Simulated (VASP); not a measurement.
# BiSbP2 (P6/mmm) in VASP: relaxation of cell and atoms with PBE

Aim: the relaxation of cell and atoms of BiSbP2 with PBE.

Program: VASP 6.6.1. These are calculated values, not measurements. Logs are shortened: lines on timing, memory, paths and dates and some standing lists are left out, and cuts for length are marked.

### Step 1. The cell of the first run

It takes space group P6/mmm (No. 191, hexagonal). The conventional cell has a = 3.142 Å, b = 3.142 Å, c = 11.347 Å, α = 90.00°, β = 90.00°, γ = 120.00°. Sb (site symmetry 6/mmm) has 2 P at 2.77 Å and 6 Sb at 3.14 Å within 3.6 Å. Bi (site symmetry 6/mmm) has 2 P at 2.91 Å and 6 Bi at 3.14 Å within 3.8 Å. P (site symmetry 6mm) has 1 Sb at 2.77 Å and 1 Bi at 2.91 Å and 6 P at 3.14 Å within 3.6 Å.

The cell was generated, and may not be a known phase.

### Step 2. Relaxation of cell and atoms, PBE

INCAR reads:

```
ALGO = Normal
EDIFF = 1E-6
EDIFFG = -0.01
ENCUT = 600
GGA = PE
IBRION = 2
ISIF = 3
ISMEAR = 0
LASPH = T
LCHARG = F
LREAL = F
LWAVE = F
NELM = 100
NSW = 100
PREC = Accurate
SIGMA = 0.1
```

KPOINTS reads:

```
k-points
0
Gamma
  18 18 4
```

POSCAR reads:

```
BiSbP2
1.0
    3.1415975945      0.0000000000      0.0000000000
   -1.5707987973      2.7207033253      0.0000000000
    0.0000000000      0.0000000000     11.3465681583
Sb Bi P
1 1 2
Direct
    0.0000000000      0.0000000000      0.5000000000
    0.0000000000      0.0000000000      0.0000000000
    0.0000000000      0.0000000000      0.2560437338
    0.0000000000      0.0000000000      0.7439562662
```

Potentials or basis: VASP PAW PBE potentials, release 64 (Sb, Bi_d, P).

Command:

```console
cat potpaw_PBE.64/Sb/POTCAR potpaw_PBE.64/Bi_d/POTCAR potpaw_PBE.64/P/POTCAR > POTCAR
mpirun -np 1 vasp_std > vasp.out
```

OUTCAR:

```text
EDIFF = 1E-6
   EDIFFG = -0.01
   ENCUT = 600
   GGA = PE
   IBRION = 2
   ISIF = 3
   ISMEAR = 0
   LASPH = T
   LREAL = F
   NELM = 100
   NSW = 100
   PREC = Accurate

 ion  position               nearest neighbor table
   1  0.000  0.000  0.500-   3 2.77   4 2.77
   2  0.000  0.000  0.000-   3 2.91   4 2.91
   3  0.000  0.000  0.256-   1 2.77   2 2.91
   4  0.000  0.000  0.744-   1 2.77   2 2.91

  LATTYP: Found a hexagonal cell.
 ALAT       =     3.1415975945
 C/A-ratio  =     3.6117191387

  Lattice vectors:

 A1 = (   3.1415975945,   0.0000000000,   0.0000000000)
 A2 = (  -1.5707987973,   2.7207033253,   0.0000000000)
 A3 = (   0.0000000000,   0.0000000000,  11.3465681583)

Analysis of symmetry for initial positions (statically):
=====================================================================
 Subroutine PRICEL returns:
 Original cell was already a primitive cell.

 Routine SETGRP: Setting up the symmetry group for a
 hexagonal supercell.

 Subroutine GETGRP returns: Found 24 space group operations
 (whereof 24 operations were pure point group operations)
 out of a pool of 24 trial point group operations.

The static configuration has the point symmetry D_6h.

Analysis of symmetry for dynamics (positions and initial velocities):
=====================================================================
 Subroutine PRICEL returns:
 Original cell was already a primitive cell.

 Routine SETGRP: Setting up the symmetry group for a
 hexagonal supercell.

 Subroutine GETGRP returns: Found 24 space group operations
 (whereof 24 operations were pure point group operations)
 out of a pool of 24 trial point group operations.

The dynamic configuration has the point symmetry D_6h.

 Subroutine INISYM returns: Found 24 space group operations
 (whereof 24 operations are pure point group operations),
 and found     1 'primitive' translations

----------------------------------------------------------------------------------------

                                     Primitive cell

  volume of cell :      96.9831

  direct lattice vectors                    reciprocal lattice vectors
     3.141597594  0.000000000  0.000000000     0.318309386  0.183776009  0.000000000
    -1.570798797  2.720703325  0.000000000     0.000000000  0.367552019  0.000000000
     0.000000000  0.000000000 11.346568158     0.000000000  0.000000000  0.088132375

  length of vectors
     3.141597594  3.141597595 11.346568158     0.367552019  0.367552019  0.088132375

  position of ions in fractional coordinates (direct lattice)
     0.000000000  0.000000000  0.500000000
     0.000000000  0.000000000  0.000000000
     0.000000000  0.000000000  0.256043734
     0.000000000  0.000000000  0.743956266

  ion indices of the primitive-cell ions
   primitive index   ion index
                 1           1
                 2           2
                 3           3
                 4           4

----------------------------------------------------------------------------------------

 KPOINTS: k-points

Automatic generation of k-mesh.
 Grid dimensions read from file:
 generate k-points for:   18   18    4

 Generating k-lattice:

  Cartesian coordinates                     Fractional coordinates (reciprocal lattice)
     0.017683855  0.010209778  0.000000000     0.055555556  0.000000000  0.000000000
     0.000000000  0.020419557  0.000000000     0.000000000  0.055555556  0.000000000
     0.000000000  0.000000000  0.022033094     0.000000000  0.000000000  0.250000000

  Length of vectors
     0.020419557  0.020419557  0.022033094

  Shift w.r.t. Gamma in fractional coordinates (k-lattice)
     0.000000000  0.000000000  0.000000000

 Subroutine IBZKPT returns following result:
 ===========================================

 Found    111 irreducible k-points:

 Following reciprocal coordinates:
            Coordinates               Weight
  0.000000  0.000000  0.000000      1.000000
  0.055556  0.000000  0.000000      6.000000
  0.111111  0.000000  0.000000      6.000000
  0.166667  0.000000  0.000000      6.000000
  0.222222  0.000000  0.000000      6.000000
  0.277778  0.000000  0.000000      6.000000
[... 16 lines left out ...]
  0.333333  0.111111  0.000000     12.000000
  0.388889  0.111111  0.000000     12.000000
 [... further k-points ...]
   k-points           NKPTS =    111   k-points in BZ     NKDIM =    111   number of bands    NBANDS=     19
   number of dos      NEDOS =    301   number of ions     NIONS =      4
   total plane-waves  NPLWV =  75264
   dimension x,y,z NGX =    28 NGY =   28 NGZ =   96
   dimension x,y,z NGXF=    56 NGYF=   56 NGZF=  192
   ions per type =               1   1   2
   NGX,Y,Z   is equivalent  to a cutoff of  14.82, 14.82, 14.07 a.u.
   NGXF,Y,Z  is equivalent  to a cutoff of  29.63, 29.63, 28.13 a.u.
 SYSTEM =  unknown system
   PREC   = accura    normal or accurate (medium, high low for compatibility)
   ISTART =      0    job   : 0-new  1-cont  2-samecut
   ICHARG =      2    charge: 1-file 2-atom 10-const
   ISPIN  =      1    spin polarized calculation?
   LNONCOLLINEAR =      F non collinear calculations
   LSORBIT =      F    spin-orbit coupling
   LASPH  =      T    aspherical Exc in radial PAW
   ENCUT  =  600.0 eV  44.10 Ry    6.64 a.u.   6.27  6.27 22.66*2*pi/ulx,y,z
   NELM   =    100;   NELMIN=  2; NELMDL= -5     # of ELM steps
   EDIFF  = 0.1E-05   stopping-criterion for ELM
   LREAL  =      F    real-space projection
   EDIFFG = -.1E-01   stopping-criterion for IOM
   NSW    =    100    number of steps for IOM
   IBRION =      2    ionic relax: 0-MD 1-quasi-New 2-CG
   NFREE  =      1    steps in history (QN), initial steepest desc. (CG)
   ISIF   =      3    stress and relaxation
   ISYM   =      2    0-nonsym 1-usesym 2-fastsym
   POTIM  = 0.5000    time-step for ionic-motion
   TEBEG  =    0.0;   TEEND  =   0.0 temperature during run
   PSTRESS=    0.0 pullay stress
   NELECT =      30.0000    total number of electrons
   NUPDOWN=      -1.0000    fix difference up-down
   EMIN   =  10.00;   EMAX   =-10.00  energy-range for DOS
   EFERMI =   0.00;   METHOD = LEGACY
   ISMEAR =     0;   SIGMA  =   0.10  broadening in eV -4-tet -1-fermi 0-gaus
   EFERMI_NEDOS =   21; number of points for ismear=-14 and -15
   IALGO  =     38    algorithm
   IMIX   =      4    mixing-type and parameters
     AMIX     =   0.40;   BMIX     =  1.00
     AMIX_MAG =   1.60;   BMIX_MAG =  1.00
  volume/ion in A,a.u.               =      24.25       163.62
  Fermi-wavevector in a.u.,A,eV,Ry     =   1.107176  2.092258 16.678535  1.225838
  Thomas-Fermi vector in A             =   2.243686
   LORBIT       =      0    0 simple, 1 ext, 2 COOP (PROOUT), +10 PAW based schemes
   GGA     = PE    functional components
   LHFCALC =     F    Hartree Fock is set to
   AEXX    =    0.0000 exact exchange contribution
   IVDW    =     0    specifies the selected vdW correction
   LEPSILON=     F    determine dielectric tensor
   LRPA    =     F    only Hartree local field effects (RPA)
 conjugate gradient relaxation of ions
 non-spin polarized calculation
 Gauss-broadening in eV      SIGMA  =   0.10
  energy-cutoff  :      600.00
  volume of cell :       96.98
 maximum number of plane-waves:      3260
 NGX is ok and might be reduce to    28

--------------------------------------- Ionic step        1  -------------------------------------------

 number of electron      30.0000003 magnetization

 Free energy of the ion-electron system (eV)
  ---------------------------------------------------
  ext. energy  EPLUGINS =         0.00000000
  ---------------------------------------------------
  free energy    TOTEN  =       -16.20600894 eV

  energy without entropy =      -16.19443463  energy(sigma->0) =      -16.20022178

------------------------ aborting loop because EDIFF is reached ----------------------------------------

  FORCE on cell =-STRESS in cart. coord.  units (eV):
  Direction    XX          YY          ZZ          XY          YZ          ZX
  --------------------------------------------------------------------------------------
  -------------------------------------------------------------------------------------
  Total        0.8178833      0.8178833     -0.4673046     -0.0000000     -0.0000000      0.0000000
  in kB       13.5115654     13.5115654     -7.7199474     -0.0000000     -0.0000000      0.0000000
  external PRESSURE =       6.4343944 kB  Pullay stress =       0.0000000 kB
[... 95 lines left out ...]
  FREE ENERGIE OF THE ION-ELECTRON SYSTEM (eV)
  ---------------------------------------------------
  free  energy   TOTEN  =       -16.2173100798 eV

  energy  without entropy=      -16.2066687401  energy(sigma->0) =      -16.21198941

[... ionic steps 4 to 11 ...]

--------------------------------------- Ionic step       12  -------------------------------------------

 number of electron      30.0000001 magnetization

------------------------ aborting loop because EDIFF is reached ----------------------------------------

  FORCE on cell =-STRESS in cart. coord.  units (eV):
  Direction    XX          YY          ZZ          XY          YZ          ZX
  --------------------------------------------------------------------------------------
  -------------------------------------------------------------------------------------
  Total        0.0230701      0.0230701      0.0022389     -0.0000000      0.0000000      0.0000000
  in kB        0.3768086      0.3768086      0.0365678     -0.0000000      0.0000000      0.0000000
  external PRESSURE =       0.2633950 kB  Pullay stress =       0.0000000 kB
[... 61 lines left out ...]
  energy  without entropy=      -16.2079029367  energy(sigma->0) =      -16.21300408

--------------------------------------- Ionic step       14  -------------------------------------------

 number of electron      30.0000001 magnetization

 Free energy of the ion-electron system (eV)
  ---------------------------------------------------
  ext. energy  EPLUGINS =         0.00000000
  ---------------------------------------------------
  free energy    TOTEN  =       -16.21811875 eV

  energy without entropy =      -16.20790936  energy(sigma->0) =      -16.21301405

 E-fermi :   7.0787     XC(G=0): -10.0891

 val. band max:        7.0738049093   @ k =   0.3889   0.1111   0.5000
 cond. band min:       7.0841462771   @ k =   0.3889   0.2222   0.2500
 fundamental gap:      0.0103413678
 Fermi energy:         7.0786793378

 k-point     1 :       0.0000    0.0000    0.0000
  band No.  band energies     occupation
      1     -16.1704      2.00000
      2     -16.1624      2.00000
      3     -16.1624      2.00000
      4     -15.9038      2.00000
      5     -15.9038      2.00000
      6      -6.9517      2.00000
[... 11 lines left out ...]
     18      13.2577      0.00000
     19      13.2577      0.00000
[... 489 lines left out ...]
      3     -15.9562      2.00000
      4     -15.9044      2.00000
      5     -15.8398      2.00000
      6      -3.6187      2.00000
[... 11 lines left out ...]
     18       8.3017      0.00000
     19       8.5804      0.00000

 [... further k-points ...]

------------------------ aborting loop because EDIFF is reached ----------------------------------------

  FORCE on cell =-STRESS in cart. coord.  units (eV):
  Direction    XX          YY          ZZ          XY          YZ          ZX
  --------------------------------------------------------------------------------------
  -------------------------------------------------------------------------------------
  Total        0.0082250      0.0082250      0.0089955     -0.0000000      0.0000000      0.0000000
  in kB        0.1343176      0.1343176      0.1469001     -0.0000000      0.0000000      0.0000000
  external PRESSURE =       0.1385118 kB  Pullay stress =       0.0000000 kB
[... 19 lines left out ...]
  FREE ENERGIE OF THE ION-ELECTRON SYSTEM (eV)
  ---------------------------------------------------
  free  energy   TOTEN  =       -16.2181187463 eV

  energy  without entropy=      -16.2079093591  energy(sigma->0) =      -16.21301405

 reached required accuracy - stopping structural energy minimisation
```

It took 13 min on 1 thread of Intel Xeon 6975P-C (Granite Rapids), shared host; peak memory 0.44 GiB.

What came out:

```
Free energy                           : -16.2181 eV
Relaxed volume                        : 24.53 Å³/atom
Relaxed cell                          : a = 3.175 Å, b = 3.175 Å, c = 11.236 Å, α = 90.00°, β = 90.00°, γ = 120.00°
Space group after relaxing (to 0.1 Å) : P6/mmm (No. 191)
Energy gained by relaxing             : 3.0 meV/atom
Ionic steps                           : 14
Pressure after relaxing               : 0.0 GPa
Largest force after relaxing          : 0.008 eV/Å
```

Forces in eV/Å, atoms in the order of the input:
```
Sb   0.000  0.000  0.000
Bi   0.000  0.000  0.000
P    0.000  0.000  0.008
P    0.000  0.000 -0.008
```

Step by step:
| step | energy change (eV) | largest force (eV/Å) | pressure (GPa) | volume (Å³) |
| --- | --- | --- | --- | --- |
| 1 | 0.0000 | 0.0613 | 0.64 | 96.98 |
| 2 | -0.0111 | 0.0316 | -0.19 | 98.35 |
| 3 | -0.0113 | 0.0260 | -0.34 | 98.60 |
| 4 | -0.0118 | 0.0086 | 0.08 | 98.01 |
| 5 | -0.0120 | 0.0145 | -0.06 | 98.20 |
| 6 | -0.0120 | 0.0151 | -0.06 | 98.21 |
| 7 | -0.0121 | 0.0120 | -0.01 | 98.10 |
| 8 | -0.0121 | 0.0106 | 0.02 | 98.06 |
| 9 | -0.0121 | 0.0108 | 0.03 | 98.07 |
| 10 | -0.0121 | 0.0112 | 0.02 | 98.08 |
| 11 | -0.0121 | 0.0116 | 0.02 | 98.09 |
| 12 | -0.0121 | 0.0118 | 0.03 | 98.09 |
| 13 | -0.0121 | 0.0121 | 0.02 | 98.10 |
| 14 | -0.0121 | 0.0078 | 0.01 | 98.11 |

Final structure:
```cif
data_structure
_symmetry_space_group_name_H-M 'P 1'
_symmetry_Int_Tables_number 1
_cell_length_a 3.1754
_cell_length_b 3.1754
_cell_length_c 11.2357
_cell_angle_alpha 90.000
_cell_angle_beta 90.000
_cell_angle_gamma 120.000
_cell_volume 98.11
loop_
_atom_site_label
_atom_site_type_symbol
_atom_site_fract_x
_atom_site_fract_y
_atom_site_fract_z
_atom_site_occupancy
Sb1 Sb 0.00000 0.00000 0.50000 1
Bi1 Bi 0.00000 0.00000 0.00000 1
P1 P 0.00000 0.00000 0.25658 1
P2 P 0.00000 0.00000 0.74342 1
```

Caveat: the highest band isn't always empty, so the run may have too few bands; spin-orbit coupling is left out, which moves the levels of the heavy elements.

Follow-up:

There is a warning in the output of the VASP run above:

```
Your highest band is occupied at some k-points! Unless you are
performing a calculation for an insulator or semiconductor, without
unoccupied bands, you have included TOO FEW BANDS!! Please increase
the parameter NBANDS in file INCAR to ensure that the highest band
is unoccupied at all k-points. It is always recommended to include
a few unoccupied bands to accelerate the convergence of
molecular-dynamics runs (even for insulators or semiconductors),
since the presence of unoccupied bands improves wavefunction
prediction and helps to suppress 'band-crossings'.
```

With 19 bands the highest one wasn't always empty. A run without an empty band can't tell whether further states should be occupied, and if they should, its results are off.

So the calculation was run again with this line in the INCAR, and nothing else changed:

```
NBANDS = 27
```

The warning no longer appears.

|  | first run | second run |
| --- | --- | --- |
| energy per atom, σ → 0 (eV) | -4.0533 | -4.0533 |
| relaxed volume per atom (Å³) | 24.53 | 24.52 |
| relaxed length of the first cell vector (Å) | 3.175 | 3.175 |
| relaxed length of the third cell vector (Å) | 11.236 | 11.234 |

Here the values hardly move, which could only be known by checking.

Both runs used VASP 6.6.1, the later one in a build with local bug fixes. The second took 21 min on one core of an Intel Xeon 6975P-C, on a shared host.
